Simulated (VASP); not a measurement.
# TaN (Fm-3m) in VASP: elastic constants with LDA

Aim: the elastic constants of TaN with LDA.

Program: VASP 6.6.1. These are calculated values, not measurements. Logs are shortened: lines on timing, memory, paths and dates and some standing lists are left out, and cuts for length are marked.

## Step 1: The cell of the first run

The structure is cubic, space group Fm-3m (No. 225). The conventional cell has a = 4.331 Å, b = 4.331 Å, c = 4.331 Å, α = 90.00°, β = 90.00°, γ = 90.00°. Ta (site symmetry m-3m) has 6 N at 2.17 Å within 2.9 Å. Within 2.9 Å of N (site symmetry m-3m) lie 6 Ta at 2.17 Å.

## Step 2: Elastic constants, LDA

Contents of INCAR:

```
ALGO     = Fast           # electronic algorithm
EDIFF    = 1E-8           # SCF threshold, eV
ENCUT    = 600            # plane-wave cutoff, eV
GGA      = CA             # functional
IBRION   = 6              # ionic algorithm
ISIF     = 3              # what is computed and relaxed
ISMEAR   = -1             # smearing method
LASPH    = True           # aspherical terms in the spheres
LCHARG   = False          # write CHGCAR
LREAL    = False          # projectors in reciprocal space
LWAVE    = False          # write WAVECAR
NELM     = 80             # most SCF steps
NFREE    = 2            
NSW      = 1              # ionic steps
POTIM    = 0.015          # step
PREC     = Accurate       # precision mode
SIGMA    = 0.15           # smearing width, eV
```

Contents of KPOINTS:

```
k-points
0
Gamma
  16 16 16
```

Contents of POSCAR:

```
TaN
1.0
    0.0000000000      2.1653353854      2.1653353854
    2.1653353854      0.0000000000      2.1653353854
    2.1653353854      2.1653353854      0.0000000000
Ta N
1 1
Direct
    0.5000000000      0.5000000000      0.5000000000
    0.0000000000      0.0000000000      0.0000000000
```

Potentials or basis: VASP PAW LDA potentials, release 64 (Ta_pv, N).

Run with:

```
$ cat potpaw_LDA.64/Ta_pv/POTCAR potpaw_LDA.64/N/POTCAR > POTCAR
$ mpirun -np 1 vasp_std > vasp.out
```

OUTCAR:

```text
EDIFF = 1E-8
   ENCUT = 600
   GGA = CA
   IBRION = 6
   ISIF = 3
   ISMEAR = -1
   LASPH = True
   LREAL = False
   NELM = 80
   NFREE = 2
   NSW = 1
   POTIM = 0.015
   PREC = Accurate

 ion  position               nearest neighbor table
   1  0.500  0.500  0.500-   2 2.17   2 2.17   2 2.17   2 2.17   2 2.17   2 2.17
   2  0.000  0.000  0.000-   1 2.17   1 2.17   1 2.17   1 2.17   1 2.17   1 2.17

  LATTYP: Found a face centered cubic cell.
 ALAT       =     4.3306707708

  Lattice vectors:

 A1 = (   0.0000000000,   2.1653353854,   2.1653353854)
 A2 = (   2.1653353854,   0.0000000000,   2.1653353854)
 A3 = (   2.1653353854,   2.1653353854,   0.0000000000)

Analysis of symmetry for initial positions (statically):
=====================================================================
 Subroutine PRICEL returns:
 Original cell was already a primitive cell.

 Routine SETGRP: Setting up the symmetry group for a
 face centered cubic supercell.

 Subroutine GETGRP returns: Found 48 space group operations
 (whereof 48 operations were pure point group operations)
 out of a pool of 48 trial point group operations.

The static configuration has the point symmetry O_h .

Analysis of symmetry for dynamics (positions and initial velocities):
=====================================================================
 Subroutine PRICEL returns:
 Original cell was already a primitive cell.

 Routine SETGRP: Setting up the symmetry group for a
 face centered cubic supercell.

 Subroutine GETGRP returns: Found 48 space group operations
 (whereof 48 operations were pure point group operations)
 out of a pool of 48 trial point group operations.

The dynamic configuration has the point symmetry O_h .

 Subroutine INISYM returns: Found 48 space group operations
 (whereof 48 operations are pure point group operations),
 and found     1 'primitive' translations

----------------------------------------------------------------------------------------

                                     Primitive cell

  volume of cell :      20.3051

  direct lattice vectors                    reciprocal lattice vectors
     0.000000000  2.165335385  2.165335385    -0.230911111  0.230911111  0.230911111
     2.165335385  0.000000000  2.165335385     0.230911111 -0.230911111  0.230911111
     2.165335385  2.165335385  0.000000000     0.230911111  0.230911111 -0.230911111

  length of vectors
     3.062246669  3.062246669  3.062246669     0.399949777  0.399949777  0.399949777

  position of ions in fractional coordinates (direct lattice)
     0.500000000  0.500000000  0.500000000
     0.000000000  0.000000000  0.000000000

  ion indices of the primitive-cell ions
   primitive index   ion index
                 1           1
                 2           2

----------------------------------------------------------------------------------------

 KPOINTS: k-points

Automatic generation of k-mesh.
 Grid dimensions read from file:
 generate k-points for:   16   16   16

 Generating k-lattice:

  Cartesian coordinates                     Fractional coordinates (reciprocal lattice)
    -0.014431944  0.014431944  0.014431944     0.062500000  0.000000000  0.000000000
     0.014431944 -0.014431944  0.014431944     0.000000000  0.062500000  0.000000000
     0.014431944  0.014431944 -0.014431944     0.000000000  0.000000000  0.062500000

  Length of vectors
     0.024996861  0.024996861  0.024996861

  Shift w.r.t. Gamma in fractional coordinates (k-lattice)
     0.000000000  0.000000000  0.000000000

 Subroutine IBZKPT returns following result:
[... 104 lines left out ...]
  --------------------------------------------------------------------------------------
  -------------------------------------------------------------------------------------
  Total        0.9026693      0.9026693      0.9026693     -0.0000000     -0.0000000     -0.0000000
  in kB       71.2252069     71.2252069     71.2252069     -0.0000000     -0.0000000     -0.0000000
  external PRESSURE =      71.2252069 kB  Pullay stress =       0.0000000 kB
[... 89 lines left out ...]
  FREE ENERGIE OF THE ION-ELECTRON SYSTEM (eV)
  ---------------------------------------------------
  free  energy   TOTEN  =       -24.1432300241 eV

  energy  without entropy=      -24.0857683862  energy(sigma->0) =      -24.11449921

 E-fermi :  10.1109     XC(G=0): -13.9958

 val. band max:       10.0903978073   @ k =   0.0625   0.0625   0.0000
 cond. band min:      10.1176468403   @ k =  -0.1250   0.1250   0.0000
 fundamental gap:      0.0272490330
 Fermi energy:        10.1108552202

 k-point     1 :       0.0000    0.0000    0.0000
  band No.  band energies     occupation
      1     -25.3210      2.00000
      2     -25.3210      2.00000
      3     -25.3191      2.00000
      4      -8.9969      2.00000
      5       6.1448      2.00000
      6       6.1448      2.00000
      7       6.2339      2.00000
      8       7.7457      2.00000
      9       7.7457      2.00000
     10       7.9415      2.00000
     11      10.0163      1.30517
     12      10.2024      0.70395
[... 333 lines left out ...]
      1     -25.4264      2.00000
      2     -25.3481      2.00000
      3     -25.3245      2.00000
      4      -8.7182      2.00000
      5       4.8959      2.00000
      6       5.1713      2.00000
      7       5.6261      2.00000
      8       7.9325      2.00000
      9       8.2040      1.99999
     10       8.6770      1.99986
     11      10.8409      0.01528
     12      11.4091      0.00035

 [... further k-points ...]

[... ionic steps 4 to 14 ...]

--------------------------------------- Ionic step       15  -------------------------------------------

 number of electron      16.0000000 magnetization

------------------------ aborting loop because EDIFF is reached ----------------------------------------
[... 67 lines left out ...]
--------------------------------------- Ionic step       17  -------------------------------------------

 number of electron      16.0000000 magnetization

 Free energy of the ion-electron system (eV)
  ---------------------------------------------------
  ext. energy  EPLUGINS =         0.00000000
  ---------------------------------------------------
  free energy    TOTEN  =       -24.16913726 eV

  energy without entropy =      -24.11031916  energy(sigma->0) =      -24.13972821

 E-fermi :   9.9293     XC(G=0): -13.9129

 val. band max:        9.9180085537   @ k =   0.3750   0.1875  -0.3125
 cond. band min:       9.9314875419   @ k =   0.1250  -0.3125   0.3125
 fundamental gap:      0.0134789882
 Fermi energy:         9.9293172816

 k-point     1 :       0.0000    0.0000    0.0000
  band No.  band energies     occupation
      1     -25.5306      2.00000
      2     -25.5303      2.00000
      3     -25.5303      2.00000
      4      -9.0510      2.00000
      5       6.0289      2.00000
      6       6.0289      2.00000
      7       6.0311      2.00000
      8       7.6744      2.00000
      9       7.6829      2.00000
     10       7.6829      2.00000
     11       9.9477      0.93882
     12       9.9557      0.91243
[... 374 lines left out ...]
  FREE ENERGIE OF THE ION-ELECTRON SYSTEM (eV)
  ---------------------------------------------------
  free  energy   TOTEN  =       -24.1691372601 eV

  energy  without entropy=      -24.1103191621  energy(sigma->0) =      -24.13972821

 INTERNAL STRAIN TENSORS FROM STRAINED CELLS
 ============================================

 INTERNAL STRAIN TENSOR FOR ION    1 for displacements in x,y,z  (eV/Angst):
          X           Y           Z          XY          YZ          ZX
  --------------------------------------------------------------------------------
  x     0.00000    -0.00000    -0.00000     0.00000    -0.00000    -0.00000
  y    -0.00000     0.00000     0.00000    -0.00000    -0.00000     0.00000
  z    -0.00000     0.00000     0.00000    -0.00000     0.00000     0.00000

 INTERNAL STRAIN TENSORS FROM DISPLACED ATOMS
 ============================================

 INTERNAL STRAIN TENSOR FOR ION    1 for displacements in x,y,z  (eV/Angst):
          X           Y           Z          XY          YZ          ZX
  --------------------------------------------------------------------------------
  x     0.00000     0.00000     0.00000     0.00000     0.00000     0.00000
  y     0.00000     0.00000     0.00000     0.00000     0.00000     0.00000
  z     0.00000     0.00000     0.00000     0.00000     0.00000     0.00000

 INTERNAL STRAIN TENSOR FOR ION    2 for displacements in x,y,z  (eV/Angst):
          X           Y           Z          XY          YZ          ZX
  --------------------------------------------------------------------------------
  x     0.00000     0.00000     0.00000     0.00000     0.00000     0.00000
  y     0.00000     0.00000     0.00000     0.00000     0.00000     0.00000
  z     0.00000     0.00000     0.00000     0.00000     0.00000     0.00000

 Eigenvectors and eigenvalues of the dynamical matrix
 ----------------------------------------------------

   1 f  =   13.320729 THz    83.696608 2PiTHz  444.331689 cm-1    55.090083 meV
             X         Y         Z           dx          dy          dz
      2.165335  2.165335  2.165335     0.000000    0.268022    0.000000
      0.000000  0.000000  0.000000     0.000000   -0.963413    0.000000
[... 21 lines left out ...]
   6 f/i=    0.000444 THz     0.002791 2PiTHz    0.014819 cm-1     0.001837 meV
             X         Y         Z           dx          dy          dz
      2.165335  2.165335  2.165335     0.000000   -0.963413    0.000000
      0.000000  0.000000  0.000000     0.000000   -0.268022    0.000000

--------------------------------------------------------------------------------------------------------

 ELASTIC MODULI CONTR FROM IONIC RELAXATION (kBar)
 Direction    XX          YY          ZZ          XY          YZ          ZX
 --------------------------------------------------------------------------------
 XX           0.0000      0.0000      0.0000      0.0000      0.0000      0.0000
 YY           0.0000      0.0000      0.0000      0.0000      0.0000      0.0000
 ZZ           0.0000      0.0000      0.0000      0.0000      0.0000      0.0000
 XY           0.0000      0.0000      0.0000      0.0000      0.0000      0.0000
 YZ           0.0000      0.0000      0.0000      0.0000      0.0000      0.0000
 ZX           0.0000      0.0000      0.0000      0.0000      0.0000      0.0000
 --------------------------------------------------------------------------------

 TOTAL ELASTIC MODULI (kBar)
 Direction    XX          YY          ZZ          XY          YZ          ZX
 --------------------------------------------------------------------------------
 XX        8797.8107   1573.5268   1573.5268      0.0000      0.0000     -0.0000
 YY        1573.5268   8797.8107   1573.5268      0.0000      0.0000      0.0000
 ZZ        1573.5268   1573.5268   8797.8107      0.0000     -0.0000     -0.0000
 XY           0.0000      0.0000      0.0000    671.0758     -0.0000      0.0000
 YZ           0.0000      0.0000     -0.0000     -0.0000    671.0758     -0.0000
 ZX          -0.0000      0.0000     -0.0000      0.0000     -0.0000    671.0758
 --------------------------------------------------------------------------------
```

It took 45 min on 1 thread of Oxide Virtual Turin-like, shared host; peak memory 0.63 GiB.

What came out:

- Elastic constants C11, C12, C44: 887, 164, 67 GPa
- Voigt bulk modulus: 405 GPa
- Highest phonon frequency at Γ: 444 cm⁻¹

Phonon frequencies in cm⁻¹ (negative: imaginary):
| q point | frequencies |
| --- | --- |
| (0.000, 0.000, 0.000) | 0 0 0 444 444 444 |

Elastic tensor in Voigt notation (GPa, in the Cartesian axes of the cell as first typed):
```
887 164 164   0   0   0
164 887 164   0   0   0
164 164 887   0   0   0
  0   0   0  67   0   0
  0   0   0   0  67   0
  0   0   0   0   0  67
```

Clamped-ion elastic tensor (GPa):
```
887 164 164   0   0   0
164 887 164   0   0   0
164 164 887   0   0   0
  0   0   0  67   0   0
  0   0   0   0  67   0
  0   0   0   0   0  67
```

On the elastic constants: the cell is under a pressure of 7.1 GPa, the mean of the first three numbers on OUTCAR's first "in kB" line. By the convention of its IBRION = 6 tables, VASP leaves the pressure out of the nine constants of the upper-left block (C11, C12, …, C33). The slopes of stress against strain, which give the moduli and decide stability, include it. So 7.1 GPa was added to those nine, and the others, such as C44, are unchanged. That makes C11 887 GPa in place of 880, and the Voigt bulk modulus 405 GPa in place of 398. The table in the OUTCAR excerpt is as VASP printed it.

Caveat: the cell is under stress, which shifts elastic constants; spin-orbit coupling is left out, which moves the levels of the heavy elements.

A second look at the settings:

The output of the VASP run above holds a warning:

```
Your highest band is occupied at some k-points! Unless you are
performing a calculation for an insulator or semiconductor, without
unoccupied bands, you have included TOO FEW BANDS!! Please increase
the parameter NBANDS in file INCAR to ensure that the highest band
is unoccupied at all k-points. It is always recommended to include
a few unoccupied bands to accelerate the convergence of
molecular-dynamics runs (even for insulators or semiconductors),
since the presence of unoccupied bands improves wavefunction
prediction and helps to suppress 'band-crossings'.
```

With 12 bands the highest one wasn't always empty. A run without an empty band can't tell whether further states should be occupied, and if they should, its results are off.

The run was repeated with this line in the INCAR, and nothing else changed:

```
NBANDS = 18
```

The warning no longer appears.

|  | first run | second run |
| --- | --- | --- |
| lowest mode of the calculated cell (cm⁻¹) | 0 | 0 |
| highest mode of the calculated cell (cm⁻¹) | 444 | 444 |

Here the values hardly move, which could only be known by checking.

Both runs used VASP 6.6.1, the later one in a build with local bug fixes. The second took 26 min on one core of an Intel Xeon Platinum 8375C, on a shared host.
